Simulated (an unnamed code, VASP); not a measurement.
# Cross-check of Te2W between VASP and the unnamed code, part 2 of 2

Aim: how closely do two programs agree when they are given the same cell, functional and k mesh? Of the first pair: The structure shown is the start of the unnamed-code relaxation below; VASP solves that cell, so the two are compared at the walk's first step.

VASP 6.6.1 and the unnamed code.

So far. Step 6 (VASP: single point, LDA, relaxed cell, pair 2): The run ends at a pressure of -0.04 GPa, with forces up to 0.0048 eV/Å.

**8. The unnamed code: zone-centre phonons, LDA**

Level of this step: the unnamed code beside VASP: Kohn-Sham DFT, plane waves, LDA (unnamed code).

Second derivatives magnify differences that forces hide, and they need a tight electronic threshold.

The cell is taken from a series of runs on this material, whose earlier steps may have relaxed, scaled, displaced or heated it; both programs get it as it stands.

Input file input.yaml:

```yaml
crystal:
  lattice:
    - [3.3119542806, 0.0, 0.0]
    - [-1.6559771403, 2.8682365432, 0.0]
    - [0.0, 0.0, 30.424]
  atoms:
    - { symbol: W, position: [0.0, 0.0, 0.328687878] }
    - { symbol: Te, position: [0.3333333333, 0.6666666667, 0.3912679448] }
    - { symbol: Te, position: [0.6666666667, 0.3333333333, 0.2661078112] }
  periodic: [true, true, false]
kpoints:
  mp_grid: { grid: [15, 15, 1] }
hamiltonian:
  xc: lda
  pseudopotentials: { kind: paw, paw: { folder: soft_1 }, xc_functional: pbe }
scf:
  occupations: { method: methfessel_paxton, width: 0.2 }
output:
  eigenvalues: true
phonons:
  method: dfpt
```

Started as:

```
> dft run input.yaml --threads 4 --pin off --max-ram 16384MiB --backend cpu --events-out ev --progress --plain --runs-dir out
```

Numbers of over 12 decimals in the logs are rounded to 6 here.

Output:

```text
[...]
ASR residual: 8.838e-5 → 0.000e0 eV/Å²; symmetrization residual: 9.076e-6 eV/Å²
  The last average, over the group as it would stand without the narrowing to the FFT grids, took up to 1.256e-5 eV/Å² of the zone centre's force constants
  ASR residual per site (eV/Å²): 8.84e-5 2.58e-5 1.43e-5
  Γ frequencies (cm⁻¹): 0.00 0.00 0.00 118.57 118.57 159.42 159.42 177.31 217.42
  non-analytic LO–TO correction: not included (Born effective charges unavailable; polar crystals: no LO–TO splitting at Γ)
[key lines of the parts left out:]
SCF converged after 11 iterations
Free energy (F): -23784.741150 eV
Fermi energy:    -4.312771 eV
```

Elapsed: 89 s, on 4 threads of Arm Neoverse V2, shared host; peak memory 1.7 GiB.

**9. VASP: zone-centre phonons, LDA**

The same cell, functional (in two slightly different forms), mesh and smearing now go to VASP, with its own data sets.

Input file INCAR:

```
SYSTEM = Te2W
PREC = Accurate
ENCUT = 600
EDIFF = 1E-08
NELM = 120
ISMEAR = 1
SIGMA = 0.2
LREAL = .FALSE.
ALGO = Normal
GGA = CA
NBANDS = 15
LASPH = .TRUE.
LORBIT = 11
LWAVE = .FALSE.
LCHARG = .FALSE.
ISIF = 2
LDIPOL = .TRUE.
IDIPOL = 3
DIPOL = 0.5 0.5 0.329
LVHAR = .TRUE.
IBRION = 8
GGA_COMPAT = .FALSE.
NELMDL = -8
KPAR = 2
```

Input file POSCAR:

```
Te2W
1.0
    3.3119542806      0.0000000000      0.0000000000
   -1.6559771403      2.8682365432      0.0000000000
    0.0000000000      0.0000000000     30.4240000000
W Te
1 2
Direct
    0.0000000000      0.0000000000      0.3286878780
    0.3333333333      0.6666666667      0.3912679448
    0.6666666667      0.3333333333      0.2661078112
```

Input file KPOINTS:

```
Automatic mesh
0
Gamma
15 15 1
0 0 0
```

The projector-augmented-wave data sets are W and Te (LDA family, release 64).

Started as:

```
> mpirun -np 2 vasp_std
```

Output:

```text
[... set-up lines as in an earlier step ...]
 entering main loop
       N       E                     dE             d eps       ncg     rms          rms(c)
DAV:   1     0.126186116479E+03    0.12619E+03   -0.58300E+03   810   0.933E+02
DAV:   2    -0.739437551742E+01   -0.13358E+03   -0.12415E+03  1300   0.147E+02
DAV:   3    -0.215921447116E+02   -0.14198E+02   -0.13881E+02  1148   0.585E+01
DAV:   4    -0.220276284063E+02   -0.43548E+00   -0.43353E+00  1059   0.131E+01
[...]
DAV:  29    -0.213314880210E+02   -0.35616E-07    0.10279E-10   783   0.128E-04    0.213E-04
DAV:  30    -0.213314880681E+02   -0.47095E-07    0.25846E-10   650   0.849E-05    0.632E-05
DAV:  31    -0.213314880721E+02   -0.39902E-08    0.66840E-10   699   0.491E-05
   1 F= -.21331488E+02 E0= -.21334034E+02  d E =0.763924E-02
 Linear response reoptimize wavefunctions to high precision
DAV:   1    -0.213314880788E+02   -0.66652E-08    0.72110E-10   678   0.322E-05
DAV:   2    -0.213314880787E+02    0.19099E-10    0.77252E-10   727   0.170E-05
 Linear response DOF=           4
 Linear response progress:
[...]
RMM:   5    -0.352840422322E-01   -0.61692E-06   -0.18704E-06  5996   0.649E-03    0.227E-03
RMM:   6    -0.352758258283E-01    0.82164E-05   -0.91867E-08  5899   0.294E-03    0.467E-04
RMM:   7    -0.352758301281E-01   -0.42998E-08    0.77867E-09  6287   0.538E-04    0.387E-04
 first order change of Fermi-energy   0.23101E-04
 force on displaced ion       2 direction 1 :  -5.785   0.000  -0.003
 Linear response progress:
  Degree of freedom:   4/  4
       N       E                     dE             d eps       ncg     rms          rms(c)
RMM:   1    -0.143032570579E+00   -0.14303E+00   -0.66428E-02  2351   0.185E+00
RMM:   2    -0.950657793167E-01    0.47967E-01   -0.10546E-02  1387   0.712E-01    0.318E-01
RMM:   3    -0.911040605968E-01    0.39617E-02   -0.32223E-02  1565   0.583E-01    0.286E-01
RMM:   4    -0.862374782686E-01    0.48666E-02   -0.37093E-03  1334   0.236E-01    0.136E-01
[...]
RMM:  25    -0.866098783978E-01   -0.37401E-07    0.28994E-09  1173   0.225E-06    0.475E-07
RMM:  26    -0.866098903505E-01   -0.11953E-07    0.16410E-09   914   0.135E-06    0.175E-07
RMM:  27    -0.866098950340E-01   -0.46836E-08    0.85249E-10   852   0.125E-06    0.223E-07
 first order change of Fermi-energy  -0.79527E+00
 force on displaced ion       2 direction 3 :   0.000  -0.000 -13.916
 Linear response finished
```

Parts of OUTCAR (step 9):

```text
  Total        2.2962723      2.2962723     -0.0354999     -0.0000000     -0.0000000      0.0000000
  in kB       12.7297056     12.7297056     -0.1967986     -0.0000000     -0.0000000      0.0000000
  external PRESSURE =       8.4208708 kB  Pullay stress =       0.0000000 kB

 POSITION                                       TOTAL-FORCE (eV/Angst)
 -----------------------------------------------------------------------------------
      0.00000      0.00000     10.00000         0.000000      0.000000     -0.000000
     -0.00000      1.91216     11.90394        -0.000000     -0.000000     -0.007836
      1.65598      0.95608      8.09606         0.000000      0.000000      0.007836
 -----------------------------------------------------------------------------------
    total drift:                               -0.000000      0.000000     -0.000003

[... 2 further parts left out ...]
```

Energies printed during the response cycles are not total energies of the cell.

**10. Comparison**

What differs besides the data sets and the points named for the pairs above, as far as they apply: the data sets hold 46 valence electrons in the unnamed code (on its PAW soft_1 files) and 18 in VASP; the cutoff is 420 eV in the unnamed code and 600 eV in VASP. Total energies have different zeros and are not compared.

Compared:

```
                              quantity  unnamed  VASP  difference
frequency 1 of the sorted lists (cm⁻¹)     0.0  -30.2       +30.2
```

That frequency is where the two lists differ most. Here are all the zone-centre modes by rising frequency (cm⁻¹; imaginary ones negative). Three are rigid translations and should lie at zero:

```
program                                                      modes
 unnamed   0.0, 0.0, 0.0, 118.6, 118.6, 159.4, 159.4, 177.3, 217.4
   VASP  -30.2, 0.0, 0.0, 118.6, 118.6, 159.1, 159.1, 178.9, 224.1
```

Not compared: the zone-centre modes one by one (VASP has an acoustic mode far from zero). Where the cell holds vacuum, a pressure given here is an average over it and none of the material.

**11. Results**

* r.m.s. force difference (single point, LDA, start cell, pair 1): 1.5 % of the r.m.s. force
* r.m.s. force difference (single point, LDA, relaxed cell, pair 2): 2.7 meV/Å
* difference in frequency 1 of the sorted lists (zone-centre phonons, LDA): 30 cm⁻¹

What this shows: The r.m.s. force difference is 1.5 % of the r.m.s. force (single point, LDA, start cell, pair 1), within the 3 % picked in this series as the mark of a large difference. The data sets hold unlike numbers of valence electrons (46 in the unnamed code and 18 in VASP), so part of the differences may come from the potentials. What causes the difference of the zone-centre phonons, LDA pair stays open here. 2 further pairs of this series are not shown here. Such differences can come from data sets, numerical settings and the points named under the comparisons, not from the functional's error against experiment.

**Going back: the dipole correction in a response run**

The input of VASP's phonon run in step 9 combines linear response (IBRION = 8) with the dipole correction (LDIPOL). VASP doesn't warn of that, but in this version the combination can spoil the modes that move atoms along the normal. The modes show it: a free slab can be moved in any direction at no cost, so three of them must be zero, yet only two lie within 10 cm⁻¹ of zero.

The rerun leaves the dipole correction out. Changes to INCAR:

```diff
-LDIPOL = .TRUE.
-IDIPOL = 3
-DIPOL = 0.5 0.5 0.329
-LVHAR = .TRUE.
-KPAR = 2
+KPAR = 4
```

KPAR shares the k points among the ranks. Before and after:

| run | LDIPOL |
| --- | --- |
| first run | on |
| rerun | off |
| finite displacements | on |

The modes in cm⁻¹, with imaginary ones negative and each column sorted, so that a row need not be the same vibration throughout:

| no. | first run | rerun | finite displacements | unnamed code, unchanged |
| --- | --- | --- | --- | --- |
| 1 | -30.2 | 0.0 | 0.0 | 0.0 |
| 2 | 0.0 | 0.0 | 0.0 | 0.0 |
| 3 | 0.0 | 0.0 | 0.0 | 0.0 |
| 4 | 118.6 | 118.6 | 118.5 | 118.6 |
| 5 | 118.6 | 118.6 | 118.5 | 118.6 |
| 6 | 159.1 | 159.1 | 159.1 | 159.4 |
| 7 | 159.1 | 159.1 | 159.1 | 159.4 |
| 8 | 178.9 | 178.8 | 178.8 | 177.3 |
| 9 | 224.1 | 216.7 | 216.8 | 217.4 |

Finite displacements (IBRION = 6) are an independent check, and do work with the dipole correction. Row by row, the rerun and that check differ by at most 0.1 cm⁻¹. The first run was on 2 MPI ranks of Intel Xeon Platinum 8559C (Emerald Rapids), shared host. The new runs used another build of VASP 6.6.1, on 4 MPI ranks of AMD EPYC (Zen 3) in a virtual machine, shared host.

Row by row, the first run and the rerun differ most at no. 1 (-30.2 against 0.0 cm⁻¹) and no. 9 (224.1 against 216.7 cm⁻¹). Row by row, the rerun and the unnamed code differ by at most 1.6 cm⁻¹. These values supersede the first ones. Other numbers and conclusions above still rest on the first settings, and may be off too.

[Lines on the potential files, build, host, timing and source positions are cut from VASP's logs without a mark.]

[Logs are printed without paths, hosts, clocks, repeated set-up lines and the standing remarks that a program may print on its own settings, such as how far it seeks lower states.]

[Hosts, paths, dates, database ids (printed as entryN), source tags and the programs' standing remarks are cut or masked in the printed files.]

[VASP runs that did not converge can be left out without a line of their own.]
